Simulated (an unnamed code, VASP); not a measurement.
# W2N in two plane-wave programs, part 2 of 2

Wanted: the spread between two codes on one cell, functional and k mesh. The cell is taken from a series of runs on this material, whose earlier steps may have relaxed, scaled, displaced or heated it; both programs get it as it stands.

VASP 6.6.1 and the unnamed code.

So far: The structure; VASP: zone-centre phonons, PBE.

## Step 3: unnamed code: zone-centre phonons, PBE

Level of this step: the unnamed code beside VASP: Kohn-Sham DFT, plane waves, PBE (unnamed code).

The unnamed code runs on its PAW soft_1 files.

The same cell, functional, mesh and smearing now go to the unnamed code, which takes its cutoff from its data sets.

File input.yaml:

```yaml
crystal:
  lattice:
    - [2.8630638329, 0.0, 0.0]
    - [-1.4315319165, 2.4072679729, 0.0]
    - [0.0, 0.0, 29.6237063742]
  atoms:
    - { symbol: "N", position: [0.0, 0.0, 0.3375674831] }
    - { symbol: W, position: [0.3368043233, 0.6736086466, 0.3855264073] }
    - { symbol: W, position: [0.6631956767, 0.3263913534, 0.2896085589] }
  periodic: [true, true, false]
kpoints:
  mp_grid: { grid: [18, 18, 1] }
hamiltonian:
  xc: pbe
  pseudopotentials: { kind: paw, paw: { folder: soft_1 } }
scf:
  occupations: { method: methfessel_paxton, width: 0.2 }
output:
  eigenvalues: true
phonons:
  method: dfpt
```

On the command line:

```
$ dft run input.yaml --threads 4 --pin off --max-ram 16384MiB --backend cpu --events-out ev --progress --plain --runs-dir out
```

Numbers of over 12 decimals in the logs are rounded to 6 here.

The log of the run:

```text
Warning: crystal.symmetry: narrowed to the stabiliser of the run's FFT grids — unitary ops 4 → 2. A phonons.method: dfpt run fills in the rows of the dynamical matrix that it does not solve by its symmetry operations, which is exact only for operations that map its FFT grids onto themselves: filled in by any other, the frequencies could depend on the order in which like atoms are typed, or, by more than the grids' own error, on where the crystal sits among the grids' points. Excluded: 2 operations. The run can therefore solve more perturbations, solve them on more k-points, or both, and cost more. [rest of the remark cut]
Engine: dft, aarch64-unknown-linux-gnu
Pseudopotentials: kind: paw
Pseudopotential: N, paw, valence charge 5, recommended cutoff 420 eV (normal), soft_1/N.paw
Pseudopotential: W, paw, valence charge 14, recommended cutoff 420 eV (normal), soft_1/W.paw
Functional definition: PBE
  parameter kappa = 0.804
  parameter beta = 0.066725
  exchange = pbe_x(kappa = kappa, mu = beta*pi^2/3)
  correlation = pbe_c(beta = beta)
Crystal: 3 atoms, lattice volume = 204.171 Å³
Basis set: ecut = 420 eV, 4027 PW (Γ), exchange–correlation on 40×40×400 points (8 copies of the dense FFT grid, shifted against one another)
Bands: 21, of which v1, the nominal top of the filled ones, is band 17 counted from 1 (16 counted from 0)
Symmetry: 4 space group operations
k-points: 91 of 324 (irreducible under 2 space group operations, time reversal used)
Non-local potential: N, projectors of the file, l = 0: 2, l = 1: 2, l = 2: 1
Non-local potential: W, projectors of the file, l = 0: 3, l = 1: 2, l = 2: 2, l = 3: 1
PAW form: soft (Blöchl's): semilocal exchange-correlation on the pseudo side does not see the compensation charge
PAW one-centre angular grid: N, 110 points (default); XC on 64 Gauss nodes
PAW one-centre angular grid: W, 590 points (default); XC on 64 Gauss nodes
Initial density: superposition of atomic densities (neutral atoms: chi_scale 0, normalization atom)
Initial wavefunctions: pseudopotential atomic-orbital guess
Functional: x = pbe(κ = 0.804, μ = 0.219515), c = pbe(β = 0.066725)
SCF iter   1: F=—  HF=-21154.803841 eV  |F-HF|=—  |Δ(HF+E_count)|=         —  Δρ=5.40e-2  dr2=8.04e0  ethr=3.10e-3  ⟨swp⟩=11.5  Hψ=15710  notcnv=0
preconditioner: auto → LDOS  [metal: Δε(μ)=0.015 eV  Ē_g=8.242 eV  σ=0.200 eV  W_gap=0.06  n_scr=18 (ndim 8)  ℏωp=10.7 eV  f_vac=0.739  D(μ)=2.11/eV (n_scr^D=12)  β→1.0]
SCF iter   2: F=—  HF=-21153.204537 eV  |F-HF|=—  |Δ(HF+E_count)|=    1.60e0  S|Δr|=    0.00e0  Δρ=2.74e-2  dr2=1.21e0  ethr=3.10e-3  ⟨swp⟩=11.7  Hψ=24458  notcnv=0
automatic band count: the SCF goes on with 25 bands, as 21 were too few: they end inside the smearing window of the response
SCF iter   3: F=—  HF=-21152.922633 eV  |F-HF|=—  |Δ(HF+E_count)|=   2.82e-1  S|Δr|=    0.00e0  Δρ=3.78e-3  dr2=3.20e-2  ethr=3.10e-3  ⟨swp⟩=3.5  Hψ=5703  notcnv=0  defer=166
SCF iter   4: F=—  HF=-21152.925030 eV  |F-HF|=—  |Δ(HF+E_count)|=   2.40e-3  S|Δr|=    0.00e0  Δρ=1.13e-3  dr2=5.26e-3  ethr=9.71e-5  ⟨swp⟩=3.2  Hψ=4516  notcnv=0  defer=166
SCF iter   5: F=—  HF=-21152.924185 eV  |F-HF|=—  |Δ(HF+E_count)|=   8.44e-4  S|Δr|=    0.00e0  Δρ=3.95e-4  dr2=3.03e-4  ethr=1.59e-5  ⟨swp⟩=3.8  Hψ=4556  notcnv=0  defer=166
SCF iter   6: F=—  HF=-21152.924275 eV  |F-HF|=—  |Δ(HF+E_count)|=   8.98e-5  S|Δr|=    0.00e0  Δρ=9.93e-5  dr2=4.26e-5  ethr=9.19e-7  ⟨swp⟩=3.9  Hψ=4984  notcnv=0  defer=166
SCF iter   7: F=—  HF=-21152.924285 eV  |F-HF|=—  |Δ(HF+E_count)|=   9.49e-6  S|Δr|=    0.00e0  Δρ=3.59e-5  dr2=5.05e-6  ethr=1.29e-7  ⟨swp⟩=3.6  Hψ=3746  notcnv=0  defer=166
SCF iter   8: F=—  HF=-21152.924285 eV  |F-HF|=—  |Δ(HF+E_count)|=   6.71e-7  S|Δr|=    0.00e0  Δρ=8.52e-6  dr2=2.70e-7  ethr=1.53e-8  ⟨swp⟩=4.1  Hψ=4768  notcnv=0  defer=166
SCF iter   9: F=—  HF=-21152.924263 eV  |F-HF|=—  |Δ(HF+E_count)|=   2.29e-5  S|Δr|=    0.00e0  Δρ=2.24e-6  dr2=1.40e-8  ethr=8.18e-10  ⟨swp⟩=3.5  Hψ=4227  notcnv=0  defer=166
SCF iter  10: F=—  HF=-21152.924263 eV  |F-HF|=—  |Δ(HF+E_count)|=   1.76e-8  S|Δr|=    0.00e0  Δρ=3.64e-7  dr2=3.11e-10  ethr=4.25e-11  ⟨swp⟩=3.9  Hψ=4551  notcnv=0  defer=166
SCF iter  11: F=—  HF=-21152.924263 eV  |F-HF|=—  |Δ(HF+E_count)|=   3.85e-9  S|Δr|=    0.00e0  Δρ=1.02e-7  dr2=1.22e-11  ethr=1.00e-12  ⟨swp⟩=4.4  Hψ=5184  notcnv=0  defer=166
SCF iter  12: F=-21152.924263 eV  HF=-21152.924263 eV  |F-HF|=7.28e-12  |Δ(HF+E_count)|=  3.27e-11  S|Δr|=    0.00e0  Δρ=1.92e-8  dr2=4.97e-13  ethr=1.00e-12  ⟨swp⟩=25.5  Hψ=20040  notcnv=0
SCF 1 converged in 12 iterations: F = -21152.924263 eV  dr2 = 4.97e-13
  greatest PAW one-centre occupation: 0.999 electrons in one spin orbital (limit 2), on the W atom at site 2 (counted from 0), in its partial waves of l = 0
DFPT response loops at Γ: preconditioner auto → none (partly filled bands, converged f_vac=0.742); β = 0.50; Broyden in place of MSR1
SCF converged after 12 iterations
Stability not checked: this state was not tested for a lower state beside it, because cold or Methfessel-Paxton smearing, or corrected tetrahedra, fill the levels in a way that the test cannot read (fill_not_monotonic; see scf.lower_state_search)
Free energy (F): -21152.924263 eV
Harris-Foulkes:  -21152.924263 eV  (|F-HF|=7.28e-12)
Internal energy: -21152.926000 eV  (E = F + TS)
E sigma→0 (E₀):  -21152.924697 eV
Entropy (-TS):   0.001738 eV (0.579 meV/atom)
Fermi energy:    -5.236256 eV
--- Per-component energies (eV) ---
  E_band       = -1033.487934
  E_kinetic    = 967.805437
  E_local      = -84306.409569  (includes V_loc(G=0)·N_el)
  E_nonlocal   = -15.298901
  E_hartree    = 41598.817019
  E_xc         = -591.112750
  E_vxc        = -533.158022  (∫ρ·V_xc dr)
  E_paw        = -17283.152181  (= ΣΔE_a)
  E_vpaw       = -344.061996  (= ΣTr[D̂ρ^β])
  E_aug_tail   = 0.001112  (compensation charges beyond the density's cutoff)
  E_ewald      = 38476.423832
  E_smearing   = 0.001738  (= −TS)
  E_closure    = -0.000000  (closes the sum)
  Σ components = -21152.924263   (vs F -21152.924263, Δ=0.00e0)
--- Band table (eV; the first three rows and the last of 91) ---
  k-point 0: bands = [... 13 lower, -6.7356, -6.6533, -6.5322, -6.1113, -5.9946, -4.8773, -4.3184, -3.9878, ... 4 higher]
  k-point 1: bands = [... 13 lower, -6.7731, -6.6338, -6.5336, -6.4447, -5.6894, -4.9231, -4.4918, -3.8925, ... 4 higher]
  k-point 2: bands = [... 13 lower, -7.3487, -6.7237, -6.3779, -6.1790, -5.5190, -4.9467, -4.7529, -3.7203, ... 4 higher]
  k-point 90: bands = [... 13 lower, -7.1548, -7.0873, -6.5866, -5.0536, -4.0666, -3.5714, -2.3804, -2.0974, ... 4 higher]
  ° read free of the cell's end (the report's vacuum.weakly_bound_levels)
--- Phonons (Γ-DFPT): 9 representative perturbations + reference, on 91 of 324 k-points (Σ response iterations 46) ---
  ASR residual: 7.661e-5 → 0.000e0 eV/Å²; symmetrization residual: 8.494e-6 eV/Å²
  The last average, over the group as it would stand without the narrowing to the FFT grids, took up to 1.266e-6 eV/Å² of the zone centre's force constants
  ASR residual per site (eV/Å²): 2.86e-5 7.53e-5 7.66e-5
  Γ frequencies (cm⁻¹): 0.00 0.00 0.00 79.07 86.41 136.72 263.52 280.96 591.34
  non-analytic LO–TO correction: not included (Born effective charges unavailable; polar crystals: no LO–TO splitting at Γ)
```

Elapsed: 2.3 min, on 4 threads of Arm Neoverse V1, shared host; peak memory 1.4 GiB.

## Step 4: Side by side

Known differences besides the potentials themselves: the unnamed code cuts the interaction across the vacuum, VASP repeats the sheet with a dipole correction (LDIPOL); the data sets hold 33 valence electrons in the unnamed code (on its PAW soft_1 files) and 17 in VASP; the cutoff is 420 eV in the unnamed code and 600 eV in VASP. Total energies have different zeros and are not compared.

Both answers:

```
                              quantity  unnamed  VASP  difference
frequency 1 of the sorted lists (cm⁻¹)     0.0  -36.4       +36.4
```

That frequency is where the two lists differ most. Here are all the zone-centre modes by rising frequency (cm⁻¹; imaginary ones negative). Three are rigid translations and should lie at zero:

```
program                                                      modes
 unnamed     0.0, 0.0, 0.0, 79.1, 86.4, 136.7, 263.5, 281.0, 591.3
   VASP  -36.4, -0.2, -0.1, 81.8, 88.8, 138.3, 279.3, 292.3, 559.1
```

Not compared: the zone-centre modes one by one (VASP has an acoustic mode far from zero). Where the cell holds vacuum, a pressure given here is an average over it and none of the material.

## Step 5: What came out

```json
{"difference in frequency 1 of the sorted lists (zone-centre phonons, PBE)": "36 cm⁻¹"}
```

The difference in frequency 1 of the sorted lists is 36 cm⁻¹ (zone-centre phonons, PBE). The data sets hold unlike numbers of valence electrons (33 in the unnamed code and 17 in VASP), so part of the differences may come from the potentials. What causes the difference of the zone-centre phonons, PBE pair stays open here. Such differences can come from data sets, numerical settings and the points named under the comparisons, not from the functional's error against experiment.

## Going back: the dipole correction in a response run

The run discussed here is from an earlier part, so its input isn't shown above.

The input of VASP's phonon run of W2N at PBE combines linear response (IBRION = 8) with the dipole correction (LDIPOL). VASP doesn't warn of that, but in this version the combination can spoil the modes that move atoms along the normal. The modes show it: a free slab can be moved in any direction at no cost, so three of them must be zero, yet only two lie within 10 cm⁻¹ of zero.

The rerun leaves the dipole correction out. Changes to INCAR:

```diff
-LDIPOL = .TRUE.
-IDIPOL = 3
-DIPOL = 0.5 0.5 0.338
-LVHAR = .TRUE.
-KPAR = 2
+KPAR = 8
```

KPAR shares the k points among the ranks. Before and after:

| run | LDIPOL |
| --- | --- |
| first run | on |
| rerun | off |
| finite displacements | on |

The modes in cm⁻¹, with imaginary ones negative and each column sorted, so that a row need not be the same vibration throughout:

| no. | first run | rerun | finite displacements | unnamed code, unchanged |
| --- | --- | --- | --- | --- |
| 1 | -36.4 | -0.5 | -0.1 | 0.0 |
| 2 | -0.2 | -0.3 | 0.0 | 0.0 |
| 3 | -0.1 | -0.1 | 0.0 | 0.0 |
| 4 | 81.8 | 81.8 | 81.6 | 79.1 |
| 5 | 88.8 | 88.8 | 88.8 | 86.4 |
| 6 | 138.3 | 138.3 | 138.2 | 136.7 |
| 7 | 279.3 | 279.3 | 278.7 | 263.5 |
| 8 | 292.3 | 292.3 | 292.1 | 281.0 |
| 9 | 559.1 | 605.7 | 605.6 | 591.3 |

Finite displacements (IBRION = 6) are an independent check, and do work with the dipole correction. Row by row, the rerun and that check differ by at most 0.7 cm⁻¹. Differences are taken before rounding. The first run was on 2 MPI ranks of Intel Xeon Platinum 8488C (Sapphire Rapids), shared host. The new runs used another build of VASP 6.6.1, on 8 MPI ranks of AMD EPYC (Zen 4) in a virtual machine, shared host.

Row by row, the first run and the rerun differ most at no. 1 (-36.4 against -0.5 cm⁻¹) and no. 9 (559.1 against 605.7 cm⁻¹). Row by row, the rerun and the unnamed code differ most at no. 7 (279.3 against 263.5 cm⁻¹), no. 8 (292.3 against 281.0 cm⁻¹) and no. 9 (605.7 against 591.3 cm⁻¹). These values supersede the first ones. Other numbers and conclusions above still rest on the first settings, and may be off too.

[Lines on the potential files, build, host, timing and source positions are cut from VASP's logs without a mark.]

[Logs are printed without paths, hosts, clocks, repeated set-up lines and the standing remarks that a program may print on its own settings, such as how far it seeks lower states.]

[Hosts, paths, dates, database ids (printed as entryN), source tags and the programs' standing remarks are cut or masked in the printed files.]

[VASP runs that did not converge can be left out without a line of their own.]
